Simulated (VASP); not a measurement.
Set up this calculation in VASP 6.6.1, as the native input.

```yaml
Task: relaxation of cell and atoms
Functional: PBE
Potentials_or_basis: VASP PAW PBE potentials, release 64 (K_sv, Si, I)
Cutoff: 600 eV
k_mesh: 6 × 6 × 6
Occupations: gaussian, width 0.1 eV
Spin: no spin polarisation
Dipole_correction: no
Further_INCAR_settings: ALGO = Normal; EDIFF = 1e-07; IBRION = 2; EDIFFG = -0.01; NSW = 100; ISIF = 3
```

The structure of KSi4I3 lies in POSCAR:

```
KSi4I3
1.0
    6.2949517668      0.0000000000      0.0000000000
    0.0000000000      6.2949517668      0.0000000000
    0.0000000000      0.0000000000      6.2949517668
K Si I
1 4 3
Direct
    0.0000000000      0.0000000000      0.0000000000
    0.5000000000      0.0000000000      0.0000000000
    0.0000000000      0.5000000000      0.0000000000
    0.0000000000      0.0000000000      0.5000000000
    0.5000000000      0.5000000000      0.5000000000
    0.0000000000      0.5000000000      0.5000000000
    0.5000000000      0.0000000000      0.5000000000
    0.5000000000      0.5000000000      0.0000000000
```

The cell was generated, and may not be a known phase.

The input as run:

INCAR

```
PREC     = Accurate       # precision mode
ENCUT    = 600            # plane-wave cutoff, eV
EDIFF    = 1E-7           # SCF threshold, eV
ISMEAR   = 0              # smearing method
SIGMA    = 0.1            # smearing width, eV
LREAL    = F              # projectors in reciprocal space
LASPH    = T              # aspherical terms in the spheres
NELM     = 100            # most SCF steps
ALGO     = Normal         # electronic algorithm
ISIF     = 3              # what is computed and relaxed
LWAVE    = F              # write WAVECAR
LCHARG   = F              # write CHGCAR
GGA      = PE             # functional
IBRION   = 2              # ionic algorithm
NSW      = 100            # ionic steps
EDIFFG   = -0.01          # ionic threshold
```

KPOINTS

```
Automatic mesh
0
Gamma
  6 6 6
```

Potentials or basis: VASP PAW PBE potentials, release 64 (K_sv, Si, I).

Command:

```sh
$ cat potpaw_PBE.64/K_sv/POTCAR potpaw_PBE.64/Si/POTCAR potpaw_PBE.64/I/POTCAR > POTCAR
$ mpirun -np 1 vasp_std > vasp.out
```

Results of the run:

The relaxed volume is 30.86 Å³/atom and the relaxed cell is a = 6.273 Å, b = 6.273 Å, c = 6.273 Å, α = 90.00°, β = 90.00°, γ = 90.00°. The space group after relaxing (to 0.1 Å) is Pm-3m (No. 221) and the energy gained by relaxing is 0.3 meV/atom. The ionic steps are 3 and the pressure after relaxing is 0.0 GPa.

Caveat: the highest band isn't always empty, so the run may have too few bands.

Run time: 8.2 min on 1 thread of Intel(R) Xeon(R) Platinum 8259CL CPU @ 2.50GHz (Skylake/Cascade Lake) (shared host), peak memory 0.48 GiB.

A closer look at the VASP input:

The output of the VASP run above holds a warning:

```
Your highest band is occupied at some k-points! Unless you are
performing a calculation for an insulator or semiconductor, without
unoccupied bands, you have included TOO FEW BANDS!! Please increase
the parameter NBANDS in file INCAR to ensure that the highest band
is unoccupied at all k-points. It is always recommended to include
a few unoccupied bands to accelerate the convergence of
molecular-dynamics runs (even for insulators or semiconductors),
since the presence of unoccupied bands improves wavefunction
prediction and helps to suppress 'band-crossings'.
```

With 28 bands the highest one wasn't always empty. A run without an empty band can't tell whether further states should be occupied, and if they should, its results are off.

So the calculation was run again with this line in the INCAR, and nothing else changed:

```
NBANDS = 40
```

The warning no longer appears.

|  | first run | second run |
| --- | --- | --- |
| relaxed volume per atom (Å³) | 30.86 | 30.84 |
| relaxed length of the first cell vector (Å) | 6.273 | 6.272 |

Here the values hardly move, which could only be known by checking.

Both runs used VASP 6.6.1, the later one in a build with local bug fixes. The second took 5.5 min on one core of an Intel Xeon 6975P-C, on a shared host.
